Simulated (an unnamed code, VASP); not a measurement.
# Cross-check of TiO2 (Anatase) between VASP and the unnamed code, part 2 of 2

One calculation is typed for both programs; each brings its own data sets. How far apart do they land? The cell is taken from a series of runs on this material, whose earlier steps may have relaxed, scaled, displaced or heated it; both programs get it as it stands.

VASP 6.6.1 and the unnamed code.

So far: Set-up; VASP: G0W0 gap, PBE, DFT+U.

## 3. The unnamed code: G0W0 gap, PBE, DFT+U

Level of this step: the unnamed code beside VASP: G0W0 on Kohn-Sham DFT, plane waves, PBE, DFT+U (unnamed code).

The unnamed code runs on its default PAW (the set named soft_2) files.

The same cell, functional and mesh now go to the unnamed code, which takes its cutoff from its data sets.

Contents of input.yaml:

```yaml
crystal:
  lattice:
    - [-1.8921, 1.8921, 4.7573]
    - [1.8921, -1.8921, 4.7573]
    - [1.8921, 1.8921, -4.7573]
  atoms:
    - { symbol: Ti, position: [0.0, 0.0, 0.0] }
    - { symbol: Ti, position: [0.75, 0.25, 0.5] }
    - { symbol: O, position: [0.2081, 0.2081, 0.0] }
    - { symbol: O, position: [0.9581, 0.4581, 0.5] }
    - { symbol: O, position: [0.5419, 0.0419, 0.5] }
    - { symbol: O, position: [0.7919, 0.7919, 0.0] }
kpoints:
  mp_grid: { grid: [6, 6, 6] }
hamiltonian:
  xc: pbe
  hubbard: { sites: [{ species: Ti, l: d, u_eff: 5.0 }] }
scf:
  occupations: { method: fixed }
gw:
  n_empty_bands: 284
  ecut_chi: 150.0
  qp_bands: [v2, c2]
  qp_kpoints: band_edges
  screening: { model: contour_deformation }
```

Launch:

```console
$ dft run input.yaml --threads 3 --pin off --max-ram 64512MiB --backend cuda --devices 1 --max-vram 24GiB --events-out ev --progress --plain --runs-dir out
```

Numbers of over 12 decimals in the logs are rounded to 6 here.

Log:

```text
Ti: projections on atomic orbitals take those of the free atom [Ne] 3s2 3p6 3d2 4s2, of charge +0.00 (hamiltonian.pseudopotentials.projection_atoms); the dataset's partial waves leave at most 4.1e-7 of an orbital's norm unspanned inside its sphere
O: projections on atomic orbitals take those of the free atom [He] 2s2 2p4, of charge +0.00 (hamiltonian.pseudopotentials.projection_atoms); the dataset's partial waves leave at most 1.9e-8 of an orbital's norm unspanned inside its sphere
GPUs: using 1 of 1 available (devices: 1).
Engine: dft, x86_64-unknown-linux-gnu
Pseudopotentials: kind: paw
Pseudopotential: Ti, paw, valence charge 12, recommended cutoff 420 eV (normal), Ti.paw
Pseudopotential: O, paw, valence charge 6, recommended cutoff 420 eV (normal), O.paw
Functional definition: PBE
  parameter kappa = 0.804
  parameter beta = 0.066725
  exchange = pbe_x(kappa = kappa, mu = beta*pi^2/3)
  correlation = pbe_c(beta = beta)
device memory: the entry about to start is reckoned to put 1.2 GiB on a device that reports 78.6 GiB free (of which the cap on the GPU budget leaves the run 24.0 GiB)
GPU FFT provider: cuFFT
GPU libraries: cuBLAS 13.8.2, cuFFT 12.4.0, cuSOLVER 12.3.4
Crystal: 6 atoms, lattice volume = 68.125 Å³
Basis set: ecut = 420 eV, 1315 PW (Γ)
Bands: 30, of which v1, the nominal top of the filled ones, is band 24 counted from 1 (23 counted from 0)
Symmetry: 16 space group operations
Space group: I41/amd (ITA 141), of the structure as read, at distance tolerance 4.1e-5 Å
k-points: 30 of 216
Non-local potential: Ti, projectors of the file, l = 0: 3, l = 1: 2, l = 2: 3, l = 3: 1
Non-local potential: O, projectors of the file, l = 0: 2, l = 1: 2, l = 2: 1
PAW form: soft (Blöchl's): semilocal exchange-correlation on the pseudo side does not see the compensation charge
PAW one-centre angular grid: Ti, 590 points (default); XC on 64 Gauss nodes
PAW one-centre angular grid: O, 110 points (default); XC on 64 Gauss nodes
Initial density: superposition of atomic densities (chi_scale 0.1, normalization cell, long waves of neutral atoms under a Hubbard term (reshape's long-wave potential 0.00 eV rms, cloud 2.26 Å wide))
Initial wavefunctions: pseudopotential atomic-orbital guess
GPU buffer pool allocated for 64000 grid points (all kernels)
GPU transforms: local potential and band sums: pruned to the plane-wave sphere, on 40×40×40
Functional: x = pbe(κ = 0.804, μ = 0.219515), c = pbe(β = 0.066725)
SCF iter   1: F=—  HF=-7270.296721 eV  |F-HF|=—  |Δ(HF+E_count)|=         —  Δρ=1.01e-1  dr2=7.33e0  ethr=3.10e-3  ⟨swp⟩=4.0  Hψ=3413  notcnv=0  defer=67
preconditioner: auto → none  [insulator: Δε(μ)=3.872 eV  Ē_g=10.942 eV  n_scr=14 (ndim 8)  ℏωp=25.4 eV  f_vac=0.000  ε∞_Penn≈6.4]
SCF iter   2: F=—  HF=-7270.743615 eV  |F-HF|=—  |Δ(HF+E_count)|=   4.47e-1  Δρ=1.34e-1  dr2=1.12e1  ethr=3.10e-3  ⟨swp⟩=3.1  Hψ=2067  notcnv=0  defer=95
SCF iter   3: F=—  HF=-7269.052748 eV  |F-HF|=—  |Δ(HF+E_count)|=    1.69e0  Δρ=2.73e-2  dr2=3.89e-1  ethr=3.10e-3  ⟨swp⟩=2.9  Hψ=1987  notcnv=0  defer=81
SCF iter   4: F=—  HF=-7269.136716 eV  |F-HF|=—  |Δ(HF+E_count)|=   8.40e-2  Δρ=9.99e-3  dr2=2.57e-2  ethr=8.10e-4  ⟨swp⟩=2.1  Hψ=1368  notcnv=0  defer=78
SCF iter   5: F=—  HF=-7269.168030 eV  |F-HF|=—  |Δ(HF+E_count)|=   3.13e-2  Δρ=2.25e-3  dr2=2.14e-3  ethr=5.36e-5  ⟨swp⟩=2.7  Hψ=1353  notcnv=0  defer=119
SCF iter   6: F=—  HF=-7269.168601 eV  |F-HF|=—  |Δ(HF+E_count)|=   5.71e-4  Δρ=3.89e-4  dr2=8.18e-5  ethr=4.45e-6  ⟨swp⟩=3.6  Hψ=1609  notcnv=0  defer=120
SCF iter   7: F=—  HF=-7269.168598 eV  |F-HF|=—  |Δ(HF+E_count)|=   2.39e-6  Δρ=1.16e-4  dr2=9.91e-6  ethr=1.70e-7  ⟨swp⟩=2.2  Hψ=1249  notcnv=0  defer=108
SCF iter   8: F=—  HF=-7269.168597 eV  |F-HF|=—  |Δ(HF+E_count)|=   9.86e-7  Δρ=1.44e-5  dr2=1.52e-7  ethr=2.06e-8  ⟨swp⟩=2.3  Hψ=1326  notcnv=0  defer=118
SCF iter   9: F=-7269.168597 eV  HF=-7269.168597 eV  |F-HF|=1.18e-8  |Δ(HF+E_count)|=   5.77e-9  Δρ=4.18e-6  dr2=1.36e-8  ethr=2.08e-10  ⟨swp⟩=8.5  Hψ=2914  notcnv=0
SCF 1 converged in 9 iterations: F = -7269.168597 eV  dr2 = 1.36e-8
  greatest PAW one-centre occupation: 0.999 electrons in one spin orbital (limit 2), on the Ti atom at site 1 (counted from 0), in its partial waves of l = 0
device memory: the entry about to start is reckoned to put 1.3 GiB (of the 1.4 GiB reckoned in all, the device holds 0.1 GiB already) on a device that reports 78.5 GiB free (of which the cap on the GPU budget leaves the run 23.9 GiB)
NSCF: frozen V_eff on 30 k-points, pencils in batches of 32, up to order 120
the band table was solved once the SCF had ended and its energy, with any forces and stress, was formed, with the checks that follow a solve (2751 applications of the Hamiltonian). They found nothing against the state; the energy, forces and stress were not computed again (output.eigenvalues in the input reference)
[...]
gw.qp_kpoints: band_edges: 24 of 30 stored k-points solved, in 1 pass; an edge of the gap read off the rows below is read off those points alone
    valence top: of the k-points left out ik 7 came nearest to being solved in a further pass, in band 24 (counted from 1, as in the quasiparticle table): it holds the edge there only if its correction is more favourable than any solved in that band by at least 0.573 eV; those differ by 0.106 eV
    conduction bottom: of the k-points left out ik 27 came nearest to being solved in a further pass, in band 25 (counted from 1, as in the quasiparticle table): it holds the edge there only if its correction is more favourable than any solved in that band by at least 0.767 eV; those differ by 0.318 eV
    ik  band        ε_KS         Σx   Σc(E_QP)       V_xc       Z   E_QP_lin       E_QP  E_QP is
     0    23      7.2324   -25.6816     4.8278   -20.2964  0.7163     6.6685     6.6749  root
     0    24      7.2324   -25.6816     4.8278   -20.2964  0.7163     6.6685     6.6749  root
     0    25     10.5227   -12.7764    -6.5368   -19.3957  0.7331    10.6052    10.6050  root
     0    26     11.2002   -13.1810    -7.2445   -20.6499  0.7142    11.4255    11.4246  root
     1    23      6.9984   -26.0497     4.5855   -20.8944  0.7272     6.4227     6.4287  root
     1    24      7.4360   -25.9729     4.7396   -20.6896  0.7216     6.8866     6.8923  root
     1    25     11.2817   -13.7914    -6.5643   -20.6609  0.7176    11.5886    11.5869  root
     1    26     11.3051   -13.1036    -7.2666   -20.5917  0.7145    11.5276    11.5267  root
     2    23      7.1340   -25.5642     4.7349   -20.2247  0.7183     6.5219     6.5294  root
     2    24      7.6238   -26.0061     4.7483   -20.7173  0.7202     7.0777     7.0833  root
     2    25     11.3854   -13.3330    -7.2381   -20.8375  0.7151    11.6531    11.6517  root
     2    26     11.4925   -14.3243    -6.8173   -21.5732  0.7170    11.9277    11.9241  root
     3    23      7.6827   -26.0745     4.6938   -20.8467  0.7227     7.1435     7.1487  root
     3    24      7.6827   -26.0745     4.6938   -20.8467  0.7227     7.1435     7.1487  root
     3    25     11.6193   -13.5139    -7.3795   -21.2183  0.7094    11.9464    11.9442  root
     3    26     11.6193   -13.5139    -7.3795   -21.2183  0.7094    11.9464    11.9442  root
     4    23      6.9973   -25.8653     4.3362   -20.9336  0.7268     6.3952     6.4017  root
     4    24      7.2200   -25.8097     4.7033   -20.5462  0.7218     6.6537     6.6598  root
     4    25     10.9676   -13.5437    -6.4496   -20.2074  0.7241    11.1824    11.1816  root
     4    26     11.3052   -13.1850    -7.2537   -20.6671  0.7129    11.5346    11.5335  root
     5    23      6.9903   -26.0118     4.5711   -20.8614  0.7292     6.4049     6.4110  root
     5    24      7.3278   -25.6097     4.7519   -20.2736  0.7178     6.7368     6.7437  root
     5    25     11.3150   -13.7844    -7.0009   -21.1638  0.7200    11.6961    11.6934  root
     5    26     11.4231   -13.4674    -7.1791   -20.9587  0.7155    11.7372    11.7353  root
[...]
28    23      7.1030   -25.4575     4.6668   -20.1893  0.7180     6.4944     6.5017  root
    28    24      7.1030   -25.4575     4.6668   -20.1893  0.7180     6.4944     6.5017  root
    28    25     11.2139   -13.5758    -6.7921   -20.6678  0.7204    11.5154    11.5137  root
    28    26     11.2139   -13.5758    -6.7921   -20.6678  0.7204    11.5154    11.5137  root
    29    23      7.5536   -26.3438     4.5883   -21.2553  0.7271     7.0490     7.0534  root
    29    24      7.5536   -26.3438     4.5883   -21.2553  0.7271     7.0490     7.0534  root
    29    25     10.8508   -12.9488    -6.8737   -19.9741  0.7244    11.0029    11.0025  root
    29    26     10.8508   -12.9488    -6.8737   -19.9741  0.7244    11.0029    11.0025  root
```

It took 24 s on 1 × NVIDIA H100 80GB HBM3 (shared by up to 3 runs) with 3 threads of AMD EPYC 7R13 (Zen 3), shared host; peak memory 1.7 GiB.

## 4. Side by side

Known differences besides the potentials themselves: U acts on the PAW sphere in VASP and on atomic orbitals in the unnamed code, so only states and trends compare; fixed occupations in the unnamed code, narrow Gaussian smearing in VASP; the cutoff is 420 eV in the unnamed code and 440 eV in VASP; the unnamed code integrates over frequency by contour deformation, VASP on a grid of NOMEGA points; the unnamed code's G0W0 levels solve the quasiparticle equation, VASP's are linearised. Total energies have different zeros and are not compared.

The two programs side by side:

```
                   quantity  unnamed  VASP  difference
  G0W0 gap on the mesh (eV)    3.46  3.47       -0.01
Kohn-Sham gap under it (eV)    2.84  2.81       +0.03
```

## 5. Summary of results

```yaml
difference_in_g0w0_gap_on_the_mesh_g0w0_gap_pbe_dft_u: -0.011 eV
```

What this shows: The difference in G0W0 gap on the mesh is -0.011 eV (G0W0 gap, PBE, DFT+U). How closely two codes agree says nothing of how well the functional describes the real material.

## Going back to the frequency grid

The run discussed here is shown in an earlier part, not in this one.

The frequency grid of VASP's G0W0 run drew no warning, which doesn't mean that it is fine enough. The input set NOMEGA = 64 and nothing else about the grid, which reaches 422 eV with a spacing of 1.16 eV near 10 eV. Unless CSHIFT is set, fewer frequencies also mean a wider broadening of the response, and a wide broadening shifts the quasiparticle levels.

The rerun takes more frequencies, sets the end of the grid's dense part (OMEGAMAX), and fixes CSHIFT so that grid and broadening can be tested one at a time. After a fresh ground state and empty bands, the GW step runs with these changes:

```diff
-NOMEGA = 64
+NOMEGA = 384
+MAXMEM = 1400
+OMEGAMAX = 30
+CSHIFT = 0.2
```

MAXMEM only caps each rank's memory. The series that tests it:

| run | NOMEGA | OMEGAMAX (eV) | CSHIFT (eV) | spacing near 10 eV (eV) | gap (eV) |
| --- | --- | --- | --- | --- | --- |
| first run | 64 | default | default | 1.16 | 3.468 |
| the same again | 64 | default | default | 1.16 | 3.468 |
| test | 192 | 30 | 0.4 | 0.31 | 3.387 |
| test | 192 | 30 | 0.2 | 0.31 | 3.359 |
| rerun | 384 | 30 | 0.2 | 0.15 | 3.361 |

Doubling the grid from 192 to 384 points moves the gap by 2 meV. Halving the broadening from 0.4 to 0.2 eV moves it by 28 meV. That leaves about 0.03 eV of doubt from the frequency integration. The first run was on 16 MPI ranks of Intel Xeon Platinum 8488C (Sapphire Rapids), shared host. The new runs used another build of VASP 6.6.1, on 32 MPI ranks of AMD EPYC (Zen 4) in a virtual machine, shared host.

The quasiparticle gap on this mesh is 3.36 eV, not 3.47 eV: the first grid put it 0.11 eV (3 %) too high. The GW correction to the starting gap is +0.55 eV in place of +0.66 eV. Any other number that rests on VASP's first quasiparticle levels is still that of the coarse grid. The reruns keep the bands, response cutoff and k mesh of the first, so they say nothing about convergence in those.

Beside the unnamed code, whose run is unchanged:

| quantity (eV) | unnamed code | VASP, first | VASP, rerun | difference, first | difference, rerun |
| --- | --- | --- | --- | --- | --- |
| G0W0 gap | 3.46 | 3.47 | 3.36 | -0.01 | +0.10 |

The two programs' G0W0 gaps were 0.01 eV apart, and now are 0.10 eV apart. The difference has changed sign.

[Lines on the potential files, build, host, timing and source positions are cut from VASP's logs without a mark.]

[Logs are printed without paths, hosts, clocks, repeated set-up lines and the standing remarks that a program may print on its own settings, such as how far it seeks lower states.]

[Hosts, paths, dates, database ids (printed as entryN), source tags and the programs' standing remarks are cut or masked in the printed files.]

[VASP runs that did not converge can be left out without a line of their own.]
